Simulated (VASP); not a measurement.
The system is Rh.

```xyz
1
Lattice="0.0000 1.8900 1.8900 1.8900 0.0000 1.8900 1.8900 1.8900 0.0000" Properties=species:S:1:pos:R:3 pbc="T T T"
Rh    0.0000    0.0000    0.0000
```

- Program: VASP 6.6.1
- Task: relaxation of cell and atoms
- Functional: PBE
- Potentials or basis: VASP PAW PBE potentials, recommended
- Cutoff: 230 eV
- k mesh: 18 × 18 × 18
- Occupations: methfessel-paxton, width 0.1 eV
- Spin: no spin polarisation

At the start: pressure -22.1 GPa; volume 13.50 Å³/atom.

**Question.** How do energy, volume and symmetry change on relaxing?

**Answer.** After 7 steps the energy has fallen by 36.2 meV/atom and the volume is 12.98 Å³/atom (-3.8 %); space group Fm-3m (No. 225).

The path:
```tsv
step	energy change (eV)	largest force (eV/Å)	pressure (GPa)	volume (Å³)
1	0.0000	0.0000	-22.08	13.50
2	1.3563	0.0000	186.17	10.18
3	-0.0360	0.0000	-1.72	13.02
4	-0.0362	0.0000	-0.13	12.99
5	-0.0362	0.0000	0.32	12.98
6	-0.0360	0.0000	-1.49	13.02
7	-0.0362	0.0000	0.01	12.98
```

Final structure:
```yaml
crystal:
  lattice:
    - [0.00000, 1.86552, 1.86552]
    - [1.86552, 0.00000, 1.86552]
    - [1.86552, 1.86552, 0.00000]
  atoms:
    - { symbol: Rh, position: [0.00000, 0.00000, 0.00000] }
```

Timing: the PBE cell relaxation behind this needed 17 s of wall time on one MPI rank of Intel Xeon 6975P-C (Granite Rapids). Launch command: `mpirun -np 1 vasp_std > vasp.out`. The host was shared with other jobs.

Refining the calculation:

A setting needs another look in the VASP run above. ENCUT = 230 eV lies below the default cutoff (ENMAX) of the Rh_pv potential. An incomplete basis shows most in the stress, where it acts as a false pressure (Pulay stress), and so also in a relaxed cell. The usual choice for stresses is about 1.3 times the largest ENMAX.

So the calculation was run again with this line in the INCAR, and nothing else changed:

```
ENCUT = 320
```

|  | first run | second run |
| --- | --- | --- |
| relaxed volume per atom (Å³) | 12.98 | 13.99 |
| relaxed length of the first cell vector (Å) | 2.638 | 2.705 |

With the change the relaxed volume per atom grows by 1.01 Å³ (7.8 %). As far as this setting goes, the second run's values are the better ones. The other settings and the input cell are as before, and weren't tested.

Both runs used VASP 6.6.1, the later one in a build with local bug fixes that don't change this comparison. The second took 18 s on one core of an Intel Xeon 6975P-C, on a shared host.
